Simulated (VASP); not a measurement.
# A VASP study of Er (PBE + D3(BJ) + U): structure first, properties next, part 5 of 5

Wanted: the relaxed cell of Er and its properties. The start is a cell from a database of measured crystal structures.

VASP 6.6.1, plane waves and PAW; the level of theory is named at each step.

Still holding for the runs below: The k-mesh is coarse for a metal. DFT+U on an f shell has many metastable occupations, and no search among them was made.

So far. Step 3 (Magnetic order: antiferromagnetic within the cell): The run ends antiferromagnetic with a largest moment of 3.06 μB, and the mesh shows no gap.

## (7) Relaxing cell and atoms (PBE + D3(BJ) + U) (continued)

Level of this step: PBE with D3(BJ), DFT+U (Er f 6 eV), spin-polarised from a ferromagnetic start; plane waves and PAW (Er) (VASP).

From OUTCAR (step 7):

```text
   NELECT =      44.0000    total number of electrons

 Edisp (eV)   -0.67773

atom =   1  type =  1  l = 3

 onsite density matrix

spin component  1

  0.9952  0.0000  0.0000 -0.0000 -0.0000 -0.0000  0.0000
  0.0000  0.9939  0.0000 -0.0000 -0.0000 -0.0000  0.0000
  0.0000  0.0000  0.9948  0.0000 -0.0000 -0.0000  0.0000
 -0.0000 -0.0000  0.0000  0.9948 -0.0000  0.0000 -0.0000
 -0.0000 -0.0000 -0.0000 -0.0000  0.9948  0.0000  0.0000
 -0.0000 -0.0000 -0.0000  0.0000  0.0000  0.9939  0.0000
  0.0000  0.0000  0.0000 -0.0000  0.0000  0.0000  0.9935

spin component  2

  0.0042 -0.0000  0.0000  0.0000  0.0000  0.0000  0.0000
 -0.0000  0.9921 -0.0000 -0.0000  0.0000  0.0000  0.0000
  0.0000 -0.0000  0.0029  0.0000  0.0000  0.0000  0.0000
  0.0000 -0.0000  0.0000  0.9928 -0.0000  0.0000 -0.0000
  0.0000  0.0000  0.0000 -0.0000  0.0029  0.0000  0.0000
  0.0000  0.0000  0.0000  0.0000  0.0000  0.9921  0.0000
  0.0000  0.0000  0.0000 -0.0000  0.0000  0.0000  0.9921

 occupancies and eigenvectors

  o =  0.0029  v =  0.0000  0.0000  0.0000  0.0000  0.0000  0.0000  0.0000  0.0000 -0.0000 -0.0003 -0.0000  1.0000  0.0000 -0.0000      0.0000  0.0000  0.0000  0.0000  0.0000  0.0000  0.0000  0.0000  0.0000  0.0000  0.0000  0.0000  0.0000  0.0000
  o =  0.0029  v =  0.0000  0.0000  0.0000  0.0000  0.0000  0.0000  0.0000 -0.0000  0.0000  1.0000 -0.0000  0.0003 -0.0000 -0.0000      0.0000  0.0000  0.0000  0.0000  0.0000  0.0000  0.0000  0.0000  0.0000  0.0000  0.0000  0.0000  0.0000  0.0000
  o =  0.0042  v =  0.0000  0.0000  0.0000  0.0000  0.0000  0.0000  0.0000  1.0000  0.0000  0.0000 -0.0000  0.0000 -0.0000 -0.0000      0.0000  0.0000  0.0000  0.0000  0.0000  0.0000  0.0000  0.0000  0.0000  0.0000  0.0000  0.0000  0.0000  0.0000
  o =  0.9921  v =  0.0000  0.0000  0.0000  0.0000  0.0000  0.0000  0.0000  0.0000 -0.0000  0.0000  0.0000  0.0000  0.0000  1.0000      0.0000  0.0000  0.0000  0.0000  0.0000  0.0000  0.0000  0.0000  0.0000  0.0000  0.0000  0.0000  0.0000  0.0000
  o =  0.9921  v =  0.0000  0.0000  0.0000  0.0000  0.0000  0.0000  0.0000  0.0000  0.0105 -0.0000 -0.0000  0.0000  0.9999  0.0000      0.0000  0.0000  0.0000  0.0000  0.0000  0.0000  0.0000  0.0000  0.0000  0.0000  0.0000  0.0000  0.0000  0.0000
  o =  0.9921  v =  0.0000  0.0000  0.0000  0.0000  0.0000  0.0000  0.0000 -0.0000  0.9999 -0.0000  0.0000 -0.0000 -0.0105  0.0000      0.0000  0.0000  0.0000  0.0000  0.0000  0.0000  0.0000  0.0000  0.0000  0.0000  0.0000  0.0000  0.0000  0.0000
  o =  0.9928  v =  0.0000  0.0000  0.0000  0.0000  0.0000  0.0000  0.0000  0.0000 -0.0000 -0.0000  1.0000 -0.0000  0.0000 -0.0000      0.0000  0.0000  0.0000  0.0000  0.0000  0.0000  0.0000  0.0000  0.0000  0.0000  0.0000  0.0000  0.0000  0.0000
  o =  0.9935  v = -0.0000  0.0000 -0.0000  0.0000 -0.0000 -0.0000  1.0000  0.0000  0.0000  0.0000  0.0000  0.0000  0.0000  0.0000      0.0000  0.0000  0.0000  0.0000  0.0000  0.0000  0.0000  0.0000  0.0000  0.0000  0.0000  0.0000  0.0000  0.0000
  o =  0.9939  v =  0.0000 -0.9931 -0.0000  0.0000 -0.0000 -0.1169  0.0000  0.0000  0.0000  0.0000  0.0000  0.0000  0.0000  0.0000      0.0000  0.0000  0.0000  0.0000  0.0000  0.0000  0.0000  0.0000  0.0000  0.0000  0.0000  0.0000  0.0000  0.0000
  o =  0.9939  v = -0.0000  0.1169  0.0000  0.0000  0.0000 -0.9931 -0.0000  0.0000  0.0000  0.0000  0.0000  0.0000  0.0000  0.0000      0.0000  0.0000  0.0000  0.0000  0.0000  0.0000  0.0000  0.0000  0.0000  0.0000  0.0000  0.0000  0.0000  0.0000
  o =  0.9948  v = -0.0000  0.0000 -0.0000  0.0000 -1.0000 -0.0000 -0.0000  0.0000  0.0000  0.0000  0.0000  0.0000  0.0000  0.0000      0.0000  0.0000  0.0000  0.0000  0.0000  0.0000  0.0000  0.0000  0.0000  0.0000  0.0000  0.0000  0.0000  0.0000
  o =  0.9948  v =  0.0000  0.0000 -1.0000  0.0000  0.0000  0.0000 -0.0000  0.0000  0.0000  0.0000  0.0000  0.0000  0.0000  0.0000      0.0000  0.0000  0.0000  0.0000  0.0000  0.0000  0.0000  0.0000  0.0000  0.0000  0.0000  0.0000  0.0000  0.0000
[...]
o =  0.9921  v =  0.0000  0.0000  0.0000  0.0000  0.0000  0.0000  0.0000  0.0000 -0.4513 -0.0000 -0.0000  0.0000  0.8924  0.0000      0.0000  0.0000  0.0000  0.0000  0.0000  0.0000  0.0000  0.0000  0.0000  0.0000  0.0000  0.0000  0.0000  0.0000
  o =  0.9921  v =  0.0000  0.0000  0.0000  0.0000  0.0000  0.0000  0.0000  0.0000  0.8924  0.0000 -0.0000 -0.0000  0.4513 -0.0000      0.0000  0.0000  0.0000  0.0000  0.0000  0.0000  0.0000  0.0000  0.0000  0.0000  0.0000  0.0000  0.0000  0.0000
  o =  0.9928  v =  0.0000  0.0000  0.0000  0.0000  0.0000  0.0000  0.0000 -0.0000  0.0000 -0.0000 -1.0000  0.0000 -0.0000 -0.0000      0.0000  0.0000  0.0000  0.0000  0.0000  0.0000  0.0000  0.0000  0.0000  0.0000  0.0000  0.0000  0.0000  0.0000
  o =  0.9935  v = -0.0000 -0.0000 -0.0000  0.0000 -0.0000  0.0000  1.0000  0.0000  0.0000  0.0000  0.0000  0.0000  0.0000  0.0000      0.0000  0.0000  0.0000  0.0000  0.0000  0.0000  0.0000  0.0000  0.0000  0.0000  0.0000  0.0000  0.0000  0.0000
  o =  0.9939  v = -0.0000  0.9973  0.0000 -0.0000 -0.0000  0.0733  0.0000  0.0000  0.0000  0.0000  0.0000  0.0000  0.0000  0.0000      0.0000  0.0000  0.0000  0.0000  0.0000  0.0000  0.0000  0.0000  0.0000  0.0000  0.0000  0.0000  0.0000  0.0000
  o =  0.9939  v = -0.0000  0.0733  0.0000  0.0000 -0.0000 -0.9973  0.0000  0.0000  0.0000  0.0000  0.0000  0.0000  0.0000  0.0000      0.0000  0.0000  0.0000  0.0000  0.0000  0.0000  0.0000  0.0000  0.0000  0.0000  0.0000  0.0000  0.0000  0.0000
  o =  0.9948  v = -0.0000 -0.0000 -0.0000  0.0000 -1.0000  0.0000 -0.0000  0.0000  0.0000  0.0000  0.0000  0.0000  0.0000  0.0000      0.0000  0.0000  0.0000  0.0000  0.0000  0.0000  0.0000  0.0000  0.0000  0.0000  0.0000  0.0000  0.0000  0.0000
  o =  0.9948  v =  0.0000  0.0000 -1.0000  0.0000  0.0000  0.0000 -0.0000  0.0000  0.0000  0.0000  0.0000  0.0000  0.0000  0.0000      0.0000  0.0000  0.0000  0.0000  0.0000  0.0000  0.0000  0.0000  0.0000  0.0000  0.0000  0.0000  0.0000  0.0000
  o =  0.9948  v = -0.0000  0.0000  0.0000  1.0000  0.0000  0.0000 -0.0000  0.0000  0.0000  0.0000  0.0000  0.0000  0.0000  0.0000      0.0000  0.0000  0.0000  0.0000  0.0000  0.0000  0.0000  0.0000  0.0000  0.0000  0.0000  0.0000  0.0000  0.0000
  o =  0.9952  v =  1.0000  0.0000  0.0000  0.0000 -0.0000 -0.0000  0.0000  0.0000  0.0000  0.0000  0.0000  0.0000  0.0000  0.0000      0.0000  0.0000  0.0000  0.0000  0.0000  0.0000  0.0000  0.0000  0.0000  0.0000  0.0000  0.0000  0.0000  0.0000

 E-fermi :   2.7457

 spin component 1
 k-point     1 :       0.0000    0.0000    0.0000
  band No.  band energies     occupation
    ...
     20      -5.0570      1.00000
     21      -4.8777      1.00000
     22      -4.8739      1.00000
     23      -3.0367      1.00000
     24       0.0859      1.00000
     25       3.3799     -0.00003
     26       4.5738     -0.00000
     27       4.5738     -0.00000
     28       4.6003     -0.00000
     29       5.2474     -0.00000
    ...

 k-point     2 :       0.1429    0.0000    0.0000
  band No.  band energies     occupation
    ...
     20      -5.0518      1.00000
     21      -4.8908      1.00000
     22      -4.8880      1.00000
     23      -2.5464      1.00000
     24       0.5610      1.00000
     25       2.9677     -0.03311
     26       3.6751     -0.00000
     27       4.6836     -0.00000
     28       5.0543     -0.00000
     29       5.2505     -0.00000
    ...

 Edisp (eV)   -0.67793

  Total      -0.00846    -0.00846     0.00905     0.00000    -0.00000     0.00000
  in kB      -0.22669    -0.22669     0.24240     0.00000    -0.00000     0.00000
  external pressure =       -0.07 kB  Pullay stress =        0.00 kB

 POSITION                                       TOTAL-FORCE (eV/Angst)
 -----------------------------------------------------------------------------------
     -0.00000      2.02611      1.40138        -0.000000     -0.000000      0.000000
      1.75466      1.01306      4.20414         0.000000      0.000000      0.000000
 -----------------------------------------------------------------------------------
    total drift:                                0.000000     -0.000000      0.000000

  FREE ENERGIE OF THE ION-ELECTRON SYSTEM (eV)
  ---------------------------------------------------
  free  energy   TOTEN  =        -8.8568638797 eV

  energy  without entropy=       -8.8577092267  energy(sigma->0) =       -8.85714566

 reached required accuracy - stopping structural energy minimisation

 magnetization (x)
# of ion       s       p       d       f       tot
--------------------------------------------------
    1        0.005   0.012   0.166   2.980   3.163
    2        0.005   0.012   0.166   2.980   3.163
--------------------------------------------------
tot          0.010   0.024   0.332   5.961   6.327

[... 8 parts as in an earlier step ...]

[... 14 further parts left out ...]
```

CONTCAR:

```
Er
   1.00000000000000
     3.5093287869683181    0.0000000000000000    0.0000000000000000
    -1.7546643934841590    3.0391678797580379    0.0000000000000000
    -0.0000000000000000    0.0000000000000000    5.6055187565837397
  Er
     2
Direct
     0.3333333332999970    0.6666666667000030    0.2500000000000000
     0.6666666667000030    0.3333333332999970    0.7500000000000000
```

The magnetic state follows from one typed start and may not be the lowest. The run keeps the 24 symmetry operations of its start, so it cannot find a distortion of lower symmetry.

Step by step:

| step | energy less that of the first step (eV) | largest force (eV/Å) | pressure (GPa) | volume (Å³) |
| --- | --- | --- | --- | --- |
| 1 | 0.0000 | 0.0000 | -8.37 | 61.28 |
| 2 | 1.5814 | 0.0000 | 84.09 | 48.15 |
| 3 | -2.4825 | 0.0000 | 0.45 | 59.37 |
| 4 | -2.4827 | 0.0000 | -0.03 | 59.48 |
| 5 | -2.4828 | 0.0000 | 0.90 | 59.51 |
| 6 | -2.4822 | 0.0000 | -0.43 | 60.39 |
| 7 | -2.4827 | 0.0000 | 0.09 | 60.16 |
| 8 | -2.4826 | 0.0000 | -0.46 | 60.24 |
| 9 | -2.4827 | 0.0000 | -0.46 | 60.18 |
| 10 | -2.4853 | 0.0000 | -0.39 | 59.98 |
| 11 | -2.4857 | 0.0000 | -0.28 | 59.70 |
| 12 | -2.4859 | 0.0000 | -0.09 | 59.76 |
| 13 | -2.4859 | 0.0000 | 0.08 | 59.87 |
| 14 | -2.4859 | 0.0000 | -0.07 | 59.85 |
| 15 | -2.4860 | 0.0000 | -0.07 | 59.80 |
| 16 | -2.4860 | 0.0000 | -0.01 | 59.79 |

```csv
"conventional cell, symmetrised",before,after,change
a (Å),3.559,3.509,-1.4 %
b (Å),3.559,3.509,-1.4 %
c (Å),5.587,5.606,+0.3 %
volume (Å³/atom),30.64,29.89,-2.4 %
```

Final coordinates:

```xyz
2
Lattice="3.5093 0.0000 0.0000 -1.7547 3.0392 0.0000 0.0000 0.0000 5.6055" Properties=species:S:1:pos:R:3 pbc="T T T"
Er    0.0000    2.0261    1.4014
Er    1.7547    1.0131    4.2041
```

This step gave:

```yaml
bands: 33
free_energy_toten: -8.857 eV
energy_at_zero_smearing: -8.857 eV
fermi_energy: 2.746 eV
pressure: -0.007033 GPa
moment_of_the_cell_from_the_last_line_of_the_log: 7.038 μB
scf_cycles_over_all_ionic_steps: 553
```

Spin moment in the PAW sphere by atom:

```
atom  spin moment in the PAW sphere (μB)
 Er1                                3.16
 Er2                                3.16
```

It ends with forces that vanish by symmetry and a pressure of -0.01 GPa.

## (8) Second relaxation

The basis stayed that of the start cell while the cell moved. A rerun from the cell reached resets it; the error of the finite cutoff stays.

Contents of INCAR:

```
SYSTEM = Er
PREC = Accurate
ENCUT = 460
EDIFF = 1E-06
NELM = 150
ISMEAR = 1
SIGMA = 0.2
LREAL = .FALSE.
ALGO = Normal
GGA = PE
IVDW = 12
NBANDS = 33
ISPIN = 2
MAGMOM = 3 3
LDAU = .TRUE.
LDAUTYPE = 2
LDAUL = 3
LDAUU = 6
LDAUJ = 0
LDAUPRINT = 1
LASPH = .TRUE.
LMAXMIX = 6
AMIX = 0.2
BMIX = 1E-04
AMIX_MAG = 0.8
BMIX_MAG = 1E-04
LORBIT = 11
LWAVE = .FALSE.
LCHARG = .FALSE.
KPAR = 4
IBRION = 2
NSW = 60
ISIF = 3
EDIFFG = -0.01
```

Contents of POSCAR:

```
Er
1.0
    3.5093287870      0.0000000000      0.0000000000
   -1.7546643935      3.0391678798      0.0000000000
    0.0000000000      0.0000000000      5.6055187566
Er
2
Direct
    0.3333333333      0.6666666667      0.2500000000
    0.6666666667      0.3333333333      0.7500000000
```

Contents of KPOINTS:

```
Automatic mesh
0
Gamma
7 7 4
0 0 0
```

Potentials, in the order of the species: Er (PBE family, release 64).

On the command line:

```console
$ mpirun -np 4 vasp_std
```

Output:

```text
[... set-up lines as in an earlier step ...]
 entering main loop
       N       E                     dE             d eps       ncg     rms          rms(c)
DAV:   1     0.404517408817E+03    0.40452E+03   -0.12059E+04  4786   0.732E+03
DAV:   2     0.930989328917E+02   -0.31142E+03   -0.27376E+03  5238   0.106E+03
DAV:   3     0.187456748527E+02   -0.74353E+02   -0.71947E+02  4902   0.245E+02
DAV:   4     0.570307289791E+01   -0.13043E+02   -0.12726E+02  5730   0.925E+01
[...]
DAV:   8    -0.220617260036E+00    0.12832E+01   -0.19521E+01  4554   0.593E+01    0.278E+01
DAV:   9    -0.253882396609E+01   -0.23182E+01   -0.86196E+00  6272   0.422E+01    0.309E+01
DAV:  10    -0.450583181010E+01   -0.19670E+01   -0.23815E+00  6308   0.183E+01    0.326E+01
[... 130 further cycles ...]
DAV: 141    -0.649077290739E+01   -0.37391E-03   -0.10345E-02  4703   0.504E-01    0.604E+00
DAV: 142    -0.648707796156E+01    0.36949E-02   -0.43241E-03  5171   0.165E+00    0.545E+00
DAV: 143    -0.648659708368E+01    0.48088E-03   -0.10878E-03  5666   0.337E-01    0.528E+00
DAV: 144    -0.648569184993E+01    0.90523E-03   -0.73645E-04  5972   0.283E-01    0.569E+00
[...]
DAV: 148    -0.647969418651E+01    0.19249E-02   -0.15200E-03  5483   0.731E-01    0.615E+00
DAV: 149    -0.647311405990E+01    0.65801E-02   -0.81534E-03  4289   0.233E+00    0.634E+00
DAV: 150    -0.647945136178E+01   -0.63373E-02   -0.81552E-03  4084   0.234E+00
 [... a notice as in an earlier step ...]

   1 F= -.71573789E+01 E0= -.71535596E+01  d E =-.715738E+01  mag=     4.5756
[...]
N       E                     dE             d eps       ncg     rms          rms(c)
DAV:   1    -0.226239238691E+04   -0.22559E+04   -0.14526E+04  5877   0.250E+03    0.341E+05
DAV:   2    -0.165401833514E+04    0.60837E+03   -0.15123E+04  5432   0.199E+03BRMIX: very serious problems
 the old and the new charge density differ
 old charge density:    44.00005 new   43.99711
BRMIX: very serious problems
 the old and the new charge density differ
 old charge density:    44.00005 new   43.99711
BRMIX: very serious problems
 the old and the new charge density differ
 old charge density:    44.00005 new   43.99711
BRMIX: very serious problems
 the old and the new charge density differ
 old charge density:    44.00005 new   43.99711
    0.299E+05
DAV:   3    -0.575449517573E+05   -0.55891E+05   -0.52476E+05  5629   0.139E+03BRMIX: very serious problems
 the old and the new charge density differ
 old charge density:    43.99711 new   44.00000
BRMIX: very serious problems
 the old and the new charge density differ
 old charge density:    43.99711 new   44.00000
BRMIX: very serious problems
 the old and the new charge density differ
 old charge density:    43.99711 new   44.00000
BRMIX: very serious problems
 the old and the new charge density differ
[...]
WARNING: Sub-Space-Matrix is not hermitian in DAV           20
  1.488756924336029E-005
DAV: 150    -0.716939935093E+03    0.39998E+02   -0.61436E+03  5151   0.168E+03
 [... a notice as in an earlier step ...]

 -----------------------------------------------------------------------------
|                                                                             |
|               ----> ADVICE to this user running VASP <----                  |
|                                                                             |
|     Your highest band is occupied at some k-points! Unless you are          |
|     performing a calculation for an insulator or semiconductor, without     |
|     unoccupied bands, you have included TOO FEW BANDS!! Please increase     |
|     the parameter NBANDS in file INCAR to ensure that the highest band      |
|     is unoccupied at all k-points. It is always recommended to include      |
|     a few unoccupied bands to accelerate the convergence of                 |
|     molecular-dynamics runs (even for insulators or semiconductors),        |
|     since the presence of unoccupied bands improves wavefunction            |
|     prediction and helps to suppress 'band-crossings'.                      |
|                                                                             |
 -----------------------------------------------------------------------------

BRMIX: very serious problems
 the old and the new charge density differ
 old charge density:    45.41482 new   45.62951
BRMIX: very serious problems
 the old and the new charge density differ
 old charge density:    45.41482 new   45.62951
BRMIX: very serious problems
 the old and the new charge density differ
 old charge density:    45.41482 new   45.62951
BRMIX: very serious problems
 the old and the new charge density differ
 old charge density:    45.41482 new   45.62951
   2 F= -.71798419E+03 E0= -.71797604E+03  d E =-.710827E+03  mag=   -15.7521
[...]
trial-energy change: -710.826810  1 .order -302.833545   -2.076330 -603.590759
 step:   4.0000(harm=  4.0000)  dis= 0.00000  next Energy= -4827.578135 (dE=-0.482E+04)
[...]
N       E                     dE             d eps       ncg     rms          rms(c)
 -----------------------------------------------------------------------------
|                                                                             |
|     EEEEEEE  RRRRRR   RRRRRR   OOOOOOO  RRRRRR      ###     ###     ###     |
|     E        R     R  R     R  O     O  R     R     ###     ###     ###     |
|     E        R     R  R     R  O     O  R     R     ###     ###     ###     |
|     EEEEE    RRRRRR   RRRRRR   O     O  RRRRRR       #       #       #      |
|     E        R   R    R   R    O     O  R   R                               |
|     E        R    R   R    R   O     O  R    R      ###     ###     ###     |
|     EEEEEEE  R     R  R     R  OOOOOOO  R     R     ###     ###     ###     |
|                                                                             |
|     ERROR FEXCF: supplied exchange-correlation table                        |
|      is too small, maximal index : 5385                                     |
|                                                                             |
|       ---->  I REFUSE TO CONTINUE WITH THIS SICK JOB ... BYE!!! <----       |
|                                                                             |
 -----------------------------------------------------------------------------

1
1
1
1
```

Elapsed: 5.4 min, on 4 MPI ranks of Intel Xeon 6975P-C (Granite Rapids), shared host.

The run ended with an error.

VASP's message: “ERROR FEXCF: supplied exchange-correlation table is too small, maximal index : 5385”. No number of this run is used.

## (9) What came out

- relaxed volume: 29.89 Å³/atom
- relaxed conventional cell a, b, c: 3.509, 3.509, 5.606 Å; angles 90.0, 90.0, 120.0°
- space group after relaxing, within 0.02 Å: P6_3/mmc (No. 194)

What this shows: With PBE + D3(BJ) + U, Er relaxes to 29.89 Å³/atom in space group P6_3/mmc. Against the listed cell the volume lies -2.4 % (a -1.4 %, c +0.3 %). Not obtained: magnetic order: antiferromagnetic, q = (0, 0, 1/2), because the run did not converge. Not obtained: magnetic order: antiferromagnetic, q = (1/2, 1/2, 1/2), because the run hit its time limit. Not obtained: magnetic order: antiferromagnetic, q = (1/2, 1/2, 0), because the run hit its time limit. Spin-orbit coupling is left out, and with elements this heavy it would split and shift bands near the Fermi level. The k-sampling is coarse for a metal, so the Fermi level, moments, pressures and the shape of the cell carry errors. Only the typed magnetic starts were tried, so the magnetic ground state may differ and with it the other results. No search among competing phases was made. All values are for a static lattice at zero temperature.

[Lines on the potential files, build, host, timing and source positions are cut from VASP's logs without a mark.]

[Logs are printed without paths, hosts, clocks, repeated set-up lines and the standing remarks that a program may print on its own settings, such as how far it seeks lower states.]

[Hosts, paths, dates, database ids (printed as entryN), source tags and the programs' standing remarks are cut or masked in the printed files.]

[In band tables of VASP the shares of atoms and orbitals are scaled to a sum of 1 inside the atoms' spheres.]
